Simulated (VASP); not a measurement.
Crystal: Si5N.

```
CELL_PARAMETERS angstrom
2.91288 0.00000 0.00000
-1.45644 2.52263 0.00000
0.00000 0.00000 14.71963
ATOMIC_POSITIONS crystal
Si 0.66667 0.33333 0.83495
Si 0.00000 0.00000 0.66732
Si 0.66667 0.33333 0.50000
Si 0.00000 0.00000 0.33268
Si 0.66667 0.33333 0.16505
N 0.00000 0.00000 0.00000
```

The cell was generated, and may not be a known phase.

- Program: VASP 6.6.1
- Task: relaxation of cell and atoms
- Functional: PBE
- Potentials or basis: VASP PAW PBE potentials, release 64 (Si, N)
- Cutoff: 600 eV
- k mesh: 6 × 6 × 1
- Occupations: gaussian, width 0.2 eV
- Spin: no spin polarisation

At the start: pressure -14.6 GPa; volume 18.03 Å³/atom.

Q: Where does the relaxation end?

A: Over 20 steps the energy falls by 986.2 meV/atom and the volume is 12.43 Å³/atom (-31.1 %); space group P-6m2 (No. 187, to 0.1 Å) before and after.

The path:
| step | energy change (eV) | largest force (eV/Å) | pressure (GPa) | volume (Å³) |
| --- | --- | --- | --- | --- |
| 1 | 0.0000 | 0.8771 | -14.65 | 108.16 |
| 2 | -2.0381 | 1.6061 | -6.55 | 84.32 |
| 3 | -2.3047 | 2.0807 | 2.10 | 76.40 |
| 4 | -3.0563 | 2.6277 | 6.13 | 73.82 |
| 5 | -4.2813 | 4.0201 | 31.06 | 65.16 |
| 6 | -3.8805 | 2.8700 | 9.49 | 71.12 |
| 7 | -4.9215 | 2.0963 | 14.49 | 68.22 |
| 8 | -5.0081 | 2.9977 | 21.00 | 66.71 |
| 9 | -5.0395 | 2.7231 | 18.56 | 67.21 |
| 10 | -5.2255 | 2.7183 | 17.62 | 68.10 |
| 11 | -5.2262 | 2.7171 | 17.56 | 68.17 |
| 12 | -5.5005 | 2.1119 | 12.13 | 70.00 |
| 13 | -5.8704 | 0.7208 | -0.46 | 75.72 |
| 14 | -5.8758 | 0.5942 | -1.64 | 76.42 |
| 15 | -5.8760 | 0.5647 | -1.92 | 76.59 |
| 16 | -5.8871 | 0.4917 | -1.59 | 76.29 |
| 17 | -5.9100 | 0.2744 | -0.57 | 75.39 |
| 18 | -5.9069 | 0.1814 | 1.95 | 73.61 |
| 19 | -5.9171 | 0.0818 | 0.43 | 74.60 |
| 20 | -5.9171 | 0.0725 | 0.49 | 74.55 |

Final structure:
```
CELL_PARAMETERS angstrom
2.86024 0.00000 0.00000
-1.43012 2.47704 0.00000
0.00000 0.00000 10.52261
ATOMIC_POSITIONS crystal
Si 0.66667 0.33333 0.87118
Si 0.00000 0.00000 0.68160
Si 0.66667 0.33333 0.50000
Si 0.00000 0.00000 0.31840
Si 0.66667 0.33333 0.12882
N 0.00000 0.00000 0.00000
```

Caveat: the k points lie up to 0.60 Å⁻¹ apart in the final cell; the volume moved by over 15 % at a fixed basis, so the end points are rough; the highest band isn't always empty, so the run may have too few bands; the relaxation stopped at a loose force limit of 0.08 eV/Å, so its end isn't a converged minimum.

The PBE cell relaxation behind this (6 atoms in its input) took 5.7 min on one MPI rank of Intel Xeon 8481C. Command: `mpirun -np 1 vasp_std > vasp.out`. The host was shared with other jobs, which can slow a run.

A second look at the settings:

The output of the VASP run above holds a warning:

```
Your highest band is occupied at some k-points! Unless you are
performing a calculation for an insulator or semiconductor, without
unoccupied bands, you have included TOO FEW BANDS!! Please increase
the parameter NBANDS in file INCAR to ensure that the highest band
is unoccupied at all k-points. It is always recommended to include
a few unoccupied bands to accelerate the convergence of
molecular-dynamics runs (even for insulators or semiconductors),
since the presence of unoccupied bands improves wavefunction
prediction and helps to suppress 'band-crossings'.
```

With 16 bands the highest one wasn't always empty. A run without an empty band can't tell whether further states should be occupied, and if they should, its results are off.

So the calculation was run again with this line in the INCAR, all else as before:

```
NBANDS = 23
```

The warning no longer appears.

|  | first run | second run |
| --- | --- | --- |
| energy per atom, σ → 0 (eV) | -5.4354 | -5.4278 |
| relaxed volume per atom (Å³) | 12.43 | 12.70 |
| relaxed length of the first cell vector (Å) | 2.860 | 2.824 |
| relaxed length of the third cell vector (Å) | 10.523 | 11.029 |

With the change the energy per atom rises by 0.0076 eV and the relaxed volume per atom grows by 0.27 Å³ (2.2 %). A relaxation stops anywhere within its force threshold, so in a soft cell part of that change may come from there. The second run ends at a higher free energy than the first, so it may have settled in another state. The second run ends far from its input cell, whose plane waves it kept, so it should be relaxed again from there. The other settings and the input cell are as before, and weren't tested.

Both runs used VASP 6.6.1, the later one in a build with local bug fixes that don't change this comparison. The second took 5.5 min on one core of an Intel Xeon 6975P-C, on a shared host.
